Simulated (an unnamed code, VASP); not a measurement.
# Cross-check of BN (Qingsongite) between VASP and the unnamed code

One calculation is typed for both programs; each brings its own data sets. How far apart do they land? The structure shown comes from an earlier run, which isn't shown and may have moved the atoms alone.

Method: plane waves, with VASP 6.6.1 beside it; PBEsol, in the unnamed code.

## (1) The structure

It takes space group F-43m (No. 216, cubic). The conventional cell has a = 4.406 Å, b = 4.406 Å, c = 4.406 Å, α = 90.00°, β = 90.00°, γ = 90.00°. Nearest to B lie 4 N at 1.91 Å. Nearest to N lie 4 B at 1.91 Å. Farther neighbours and most contacts between anions are not listed.

## (2) the unnamed code: elastic constants, PBEsol, pair 1

The unnamed code runs on its default PAW (the set named soft_2) files.

Elastic constants are differences of stresses under small strains, so they test the stress and the mesh.

File input.yaml:

```yaml
crystal:
  lattice:
    - [0.0, 2.2028134293, 2.2028134293]
    - [2.2028134293, 0.0, 2.2028134293]
    - [2.2028134293, 2.2028134293, 0.0]
  atoms:
    - { symbol: B, position: [0.0, 0.0, 0.0] }
    - { symbol: "N", position: [0.25, 0.25, 0.25] }
kpoints:
  mp_grid: { grid: [1, 1, 1] }
hamiltonian:
  xc: pbesol
scf:
  occupations: { method: gaussian, width: 0.02 }
output:
  forces: true
  stress: true
  eigenvalues: true
elastic:
  mode: relaxed_ion
  stencil: two_point
```

On the command line:

```bash
dft run input.yaml --threads 4 --pin off --max-ram 8192MiB --backend cpu --events-out ev --progress --plain --runs-dir out
```

Numbers of over 12 decimals in the logs are rounded to 6 here.

The program printed:

```text
Engine: dft, aarch64-unknown-linux-gnu
Pseudopotentials: kind: paw
Pseudopotential: B, paw, valence charge 3, recommended cutoff 420 eV (normal), B.paw
Pseudopotential: N, paw, valence charge 5, recommended cutoff 420 eV (normal), N.paw
Functional definition: PBEsol
  exchange = pbesol_x
  correlation = pbesol_c
Crystal: 2 atoms, lattice volume = 21.378 Å³
Basis set: ecut = 420 eV, 411 PW (Γ), exchange–correlation on 48×48×48 points (8 copies of the dense FFT grid, shifted against one another)
Bands: 8, of which v1, the nominal top of the filled ones, is band 4 counted from 1 (3 counted from 0)
Symmetry: 24 space group operations
Space group: F-43m (ITA 216), of the structure as read, at distance tolerance 2.8e-5 Å
k-points: 1
Non-local potential: B, projectors of the file, l = 0: 2, l = 1: 2, l = 2: 1
Non-local potential: N, projectors of the file, l = 0: 2, l = 1: 2, l = 2: 1
PAW form: soft (Blöchl's): semilocal exchange-correlation on the pseudo side does not see the compensation charge
PAW frozen core: B, regenerated for the run's functional, and the local potential with it (the file was generated under x = pbe(κ = 0.804, μ = 0.219515), c = pbe(β = 0.066725))
PAW frozen core: N, regenerated for the run's functional, and the local potential with it (the file was generated under x = pbe(κ = 0.804, μ = 0.219515), c = pbe(β = 0.066725))
PAW one-centre angular grid: B, 110 points (default); XC on 64 Gauss nodes
PAW one-centre angular grid: N, 110 points (default); XC on 64 Gauss nodes
Initial density: superposition of atomic densities (neutral atoms: chi_scale 0, normalization atom), corrected by the library's trained network
Initial wavefunctions: pseudopotential atomic-orbital guess
Functional: x = pbesol(κ = 0.804, μ = 0.123457), c = pbesol(β = 0.046)
SCF iter   1: F=—  HF=-515.122238 eV  |F-HF|=—  |Δ(HF+E_count)|=         —  Δρ=1.90e-1  dr2=8.69e0  ethr=1.77e-3  ⟨swp⟩=4.0  Hψ=50  notcnv=0
preconditioner: auto → none  [insulator: Δε(μ)=2.382 eV  Ē_g=8.882 eV  σ=0.020 eV  W_gap=1.00  n_scr=0 (ndim 8)  ℏωp=22.7 eV  f_vac=0.000  D(μ)=0.00/eV (n_scr^D=0)  ε∞_Penn≈7.5]
SCF iter   2: F=—  HF=-513.304030 eV  |F-HF|=—  |Δ(HF+E_count)|=    1.82e0  Δρ=4.42e-2  dr2=3.66e-1  ethr=1.77e-3  ⟨swp⟩=3.0  Hψ=25  notcnv=0
SCF iter   3: F=—  HF=-513.282399 eV  |F-HF|=—  |Δ(HF+E_count)|=   2.16e-2  Δρ=1.59e-2  dr2=2.30e-2  ethr=1.77e-3  ⟨swp⟩=3.0  Hψ=15  notcnv=0
SCF iter   4: F=—  HF=-513.293988 eV  |F-HF|=—  |Δ(HF+E_count)|=   1.16e-2  Δρ=2.10e-3  dr2=1.16e-3  ethr=2.87e-4  ⟨swp⟩=3.0  Hψ=16  notcnv=0
SCF iter   5: F=—  HF=-513.293981 eV  |F-HF|=—  |Δ(HF+E_count)|=   7.72e-6  Δρ=8.82e-4  dr2=1.90e-4  ethr=1.45e-5  ⟨swp⟩=2.0  Hψ=11  notcnv=0
SCF iter   6: F=—  HF=-513.293999 eV  |F-HF|=—  |Δ(HF+E_count)|=   1.87e-5  Δρ=1.77e-4  dr2=8.42e-6  ethr=2.37e-6  ⟨swp⟩=2.0  Hψ=12  notcnv=0
SCF iter   7: F=—  HF=-513.293998 eV  |F-HF|=—  |Δ(HF+E_count)|=   1.38e-6  Δρ=3.06e-5  dr2=2.54e-7  ethr=1.05e-7  ⟨swp⟩=1.0  Hψ=8  notcnv=0
SCF iter   8: F=—  HF=-513.294000 eV  |F-HF|=—  |Δ(HF+E_count)|=   2.11e-6  Δρ=1.71e-6  dr2=7.63e-10  ethr=3.17e-9  ⟨swp⟩=1.0  Hψ=8  notcnv=0
SCF iter   9: F=—  HF=-513.294000 eV  |F-HF|=—  |Δ(HF+E_count)|=  7.53e-11  Δρ=1.93e-7  dr2=4.08e-12  ethr=9.54e-12  ⟨swp⟩=2.0  Hψ=12  notcnv=0
SCF iter  10: F=—  HF=-513.294000 eV  |F-HF|=—  |Δ(HF+E_count)|=  6.82e-13  Δρ=4.64e-8  dr2=3.52e-13  ethr=5.10e-14 (applied; sched 1.00e-12)  ⟨swp⟩=2.0  Hψ=11  notcnv=0
[...]
SCF 1 converged in 11 iterations: F = -513.294000 eV  dr2 = 1.32e-14
  greatest PAW one-centre occupation: 0.650 electrons in one spin orbital (limit 2), on the N atom at site 1 (counted from 0), in its partial waves of l = 1
Crystal: 2 atoms, lattice volume = 21.335 Å³
Symmetry: 8 space group operations
Initial density: handed on by an earlier stage of this run
Initial wavefunctions: those handed on with the density
[...]
preconditioner: auto → none  [insulator: Δε(μ)=1.777 eV  Ē_g=7.687 eV  σ=0.020 eV  W_gap=1.00  n_scr=0 (ndim 8)  ℏωp=22.7 eV  f_vac=0.004  D(μ)=0.00/eV (n_scr^D=0)  ε∞_Penn≈9.8]
[...]
SCF 7 converged in 7 iterations: F = -513.294046 eV  dr2 = 7.95e-20
[...]
SCF 8 converged in 8 iterations: F = -513.294023 eV  dr2 = 7.78e-14
relax step   1: F+E_penalty+E_count = -513.29402301 eV  Δ(F+E_penalty+E_count) = +0.000e0 eV  max|allowed force component| = 1.450e-2 eV/Å  Δτ_max = 0.0000 Å  (8 SCF iters, accepted)
[...]
SCF 9 converged in 8 iterations: F = -513.294046 eV  dr2 = 4.26e-14
relax step   2: F+E_penalty+E_count = -513.29404619 eV  Δ(F+E_penalty+E_count) = -2.317e-5 eV  max|allowed force component| = 3.206e-6 eV/Å  Δτ_max = 0.0016 Å  (8 SCF iters, accepted)
[...]
SCF iter   1: F=—  HF=-513.294045 eV  |F-HF|=—  |Δ(HF+E_count)|=         —  Δρ=5.57e-8  dr2=6.29e-13  ethr=1.00e-12  ⟨swp⟩=2.0  Hψ=55  notcnv=0
iter 2 did not close the SCF: its close was put off for the readings that it lacked (scf_convergence_deferred on its scf_iter line)
SCF iter   2: F=-513.294046 eV  HF=-513.294046 eV  |F-HF|=1.14e-13  |Δ(HF+E_count)|=   7.78e-7  Δρ=2.74e-8  dr2=8.65e-14  ethr=7.86e-15 (applied; sched 1.00e-12)  ⟨swp⟩=2.0  Hψ=12  notcnv=0
iter 3 did not close the SCF: its close was put off for the readings that it lacked (scf_convergence_deferred on its scf_iter line)
SCF iter   3: F=-513.294046 eV  HF=-513.294046 eV  |F-HF|=1.14e-13  |Δ(HF+E_count)|=    0.00e0  Δρ=1.34e-8  dr2=1.80e-14  ethr=1.25e-15 (applied; sched 1.00e-12)  ⟨swp⟩=1.0  Hψ=8  notcnv=0
iter 4 did not close the SCF: its close was put off for the readings that it lacked (scf_convergence_deferred on its scf_iter line)
SCF iter   4: F=-513.294046 eV  HF=-513.294046 eV  |F-HF|=1.14e-13  |Δ(HF+E_count)|=  1.14e-13  Δρ=7.81e-9  dr2=5.68e-15  ethr=1.25e-15 (applied; sched 1.00e-12)  ⟨swp⟩=1.0  Hψ=8  notcnv=0
iter 5 did not close the SCF: its close was put off for the readings that it lacked (scf_convergence_deferred on its scf_iter line)
SCF iter   5: F=-513.294046 eV  HF=-513.294046 eV  |F-HF|=1.14e-13  |Δ(HF+E_count)|=    0.00e0  Δρ=2.05e-9  dr2=7.81e-16  ethr=1.25e-15 (applied; sched 1.00e-12)  ⟨swp⟩=1.0  Hψ=8  notcnv=0
SCF iter   6: F=-513.294046 eV  HF=-513.294046 eV  |F-HF|=1.14e-13  |Δ(HF+E_count)|=  2.27e-13  Δρ=1.01e-9  dr2=1.94e-16  ethr=1.00e-12  ⟨swp⟩=1.0  Hψ=20  notcnv=0
SCF 10 converged in 6 iterations: F = -513.294046 eV  dr2 = 1.94e-16
SCF converged after 11 iterations
Free energy (F): -513.294000 eV
Harris-Foulkes:  -513.294000 eV  (|F-HF|=1.14e-13)
Internal energy: -513.294000 eV  (E = F + TS)
E sigma→0 (E₀):  -513.294000 eV
Fermi energy:    6.833863 eV
--- Per-component energies (eV) ---
  E_band       = 16.606889
  E_kinetic    = 191.543969
  E_local      = -256.422332  (includes V_loc(G=0)·N_el)
  E_nonlocal   = 48.895546
  E_hartree    = 80.272987
  E_xc         = -84.537503
  E_vxc        = -105.051408  (∫ρ·V_xc dr)
  E_paw        = -199.020086  (= ΣΔE_a)
  E_vpaw       = -22.904975  (= ΣTr[D̂ρ^β])
  E_aug_tail   = 0.000113  (compensation charges beyond the density's cutoff)
  E_ewald      = -294.069505
  E_core_change = 0.042810  (= ΣΔE_core)
  E_smearing   = -0.000000  (= −TS)
  E_closure    = -0.000000  (closes the sum)
  Σ components = -513.294000   (vs F -513.294000, Δ=0.00e0)
--- Forces (eV/Å), atoms counted from 1 ---
  atom   1  B      0.00000000     0.00000000     0.00000000
  atom   2  N     -0.00000000     0.00000000     0.00000000
  max |Σ_I F_I| component: 9.48e-26 eV/Å
--- Stress (GPa, compression-positive) ---
        0.003815      -0.000000      -0.000000
        0.000000       0.003815       0.000000
        0.000000       0.000000       0.003815
  P = ⅓ Tr σ = 0.0038 GPa (0.038 kbar)
--- Band table (eV) ---
  k-point 0: bands = ["-9.5496", "5.9510", "5.9510", "5.9510", "7.7165", "10.4225", "10.4225", "10.4225"]
--- Elastic constants: 2 strain directions × 2 members + reference (group order 24) ---
  dense FFT box of the reference and of every strained cell: 24×24×24
  strains applied: 11, 23; error gains: componentwise 1.00 (the most a stress slope's error grows in a printed constant), spectral 1.73 (1 for all six strains in a standard setting)
  C = ∂σ_k/∂η_j (tension-positive GPa; Voigt order 11 22 33 23 13 12):
       157.131    130.528    130.528      0.000      0.000     -0.000
       130.528    157.131    130.528     -0.000     -0.000      0.000
       130.528    130.528    157.131     -0.000      0.000     -0.000
        -0.000      0.000      0.000   -175.466      0.000      0.000
         0.000      0.000      0.000     -0.000   -175.466     -0.000
        -0.000      0.000     -0.000      0.000     -0.000   -175.466
  reference stress σ⁰ (GPa):     -0.004     -0.004     -0.004     -0.000     -0.000     -0.000
  C* (energy form; C + prestress term) asymmetry max|C*_kj − C*_jk| = 5.684e-14 GPa — a small one proves nothing (zero by symmetry where the batch's group is 432, −43m or m−3m); a large one is finite-difference/SCF noise where every solve meets its electron count
  moduli (Voigt/Reuss/Hill, GPa): K = 139.40/139.40/139.40   G = -99.96/37.52/-31.22   E = -101.21   ν = 0.621
  mechanically stable: NO (min eigenvalue of sym C = -175.47 GPa)
  strain η (Voigt 11):  stress-route row diagonal C_11 = 157.13 GPa, energy-path curvature d²(F+E_count+ΔE)/dδ²/Ω₀ = 150.37 GPa
         δ    σ_11 (GPa)             F (eV)   n_scf  n_hpsi   n_pw
    -2.000e-3      -0.3177        -513.2941155       7     150    411   relax 0 steps, max|allowed force component| 3.53e-28 eV/Å
     2.000e-3       0.3109        -513.2937969       5     120    411   relax 0 steps, max|allowed force component| 1.31e-27 eV/Å
  strain η (Voigt 23):  stress-route row diagonal C_44 = -175.47 GPa, energy-path curvature d²(F+E_count+ΔE)/dδ²/Ω₀ = -179.36 GPa
         δ    σ_23 (GPa)             F (eV)   n_scf  n_hpsi   n_pw
    -2.000e-3       0.3509        -513.2940462       7     131    411   relax 3 steps, max|allowed force component| 9.08e-6 eV/Å
     2.000e-3      -0.3509        -513.2940462       6     123    411   relax 2 steps, max|allowed force component| 3.21e-6 eV/Å
```

Wall time 1.2 s (4 threads of Arm Neoverse V1, shared host); peak memory 0.26 GiB.

## Correction: too coarse a k mesh for elastic constants

The run discussed here is shown in a later part, not in this one.

The elastic constants of VASP's elastic run of BN at PBEsol with a volume of 10.69 Å³ an atom come from the Γ point alone. They are small differences of stresses, which magnify any error of sampling. VASP doesn't warn of that. The tensor has a negative eigenvalue, which would make the crystal mechanically unstable.

Below, "first run" is VASP's elastic run of BN at PBEsol with a volume of 10.69 Å³ an atom. The reruns have denser meshes. The cell needs mending first: a single point on an 18×18×18 mesh shows a stress of up to 72.4 GPa on it. It is relaxed there (ISIF = 3; on 4 ranks, 2 runs), which takes its volume from 10.69 to 5.86 Å³ an atom, and the series runs on that cell. The relaxation frees the cell's shape and the atoms too, within their symmetry. So the new constants are those of the relaxed structure (space group No. 216), which lies 1.782 eV an atom below the first run's on that mesh, and needn't be the material's lowest. Changes from the first run's INCAR to the rerun's:

```diff
+KPAR = 4
```

The rerun's KPOINTS:

```
Automatic mesh
0
Gamma
14 14 14
0 0 0
```

KPAR sets how the ranks divide the work, and VASP may round the number of bands up to suit it. The runs side by side:

| run | k mesh | volume (Å³/atom) | C11 (GPa) | C12 (GPa) | C44 (GPa) |
| --- | --- | --- | --- | --- | --- |
| first run | 1×1×1 | 10.69 | 156.9 | 131.2 | -181.0 |
| the same again | 1×1×1 | 10.69 | 156.9 | 131.2 | -181.0 |
| test | 12×12×12 | 5.86 | 792.7 | 184.0 | 457.3 |
| rerun | 14×14×14 | 5.86 | 792.7 | 184.0 | 457.4 |

The last two rows agree within 0.1 GPa, so the tabulated values have converged to about that. The first run was on 1 MPI rank of Intel Xeon Platinum 8375C at 2.90GHz (Ice Lake), shared host. The later ones used another build of VASP 6.6.1, on AMD EPYC (Zen 3 and Zen 4) in virtual machines on shared hosts.

C11 goes from 156.9 to 792.7 GPa, C12 goes from 131.2 to 184.0 GPa (+40.2 %) and C44 goes from -181.0 to 457.4 GPa. The rerun's tensor is that of a stable crystal, so the instability came from the set-up. The first constants, modes and cell are no properties of BN. The unnamed code's run of that pair had the same setting and wasn't repeated, so the pair only shows how the two programs differ on such a set-up.

(Continued in part 2 of 3.)

[Lines on the potential files, build, host, timing and source positions are cut from VASP's logs without a mark.]

[Logs are printed without paths, hosts, clocks, repeated set-up lines and the standing remarks that a program may print on its own settings, such as how far it seeks lower states.]

[Hosts, paths, dates, database ids (printed as entryN), source tags and the programs' standing remarks are cut or masked in the printed files.]

[VASP runs that did not converge can be left out without a line of their own.]
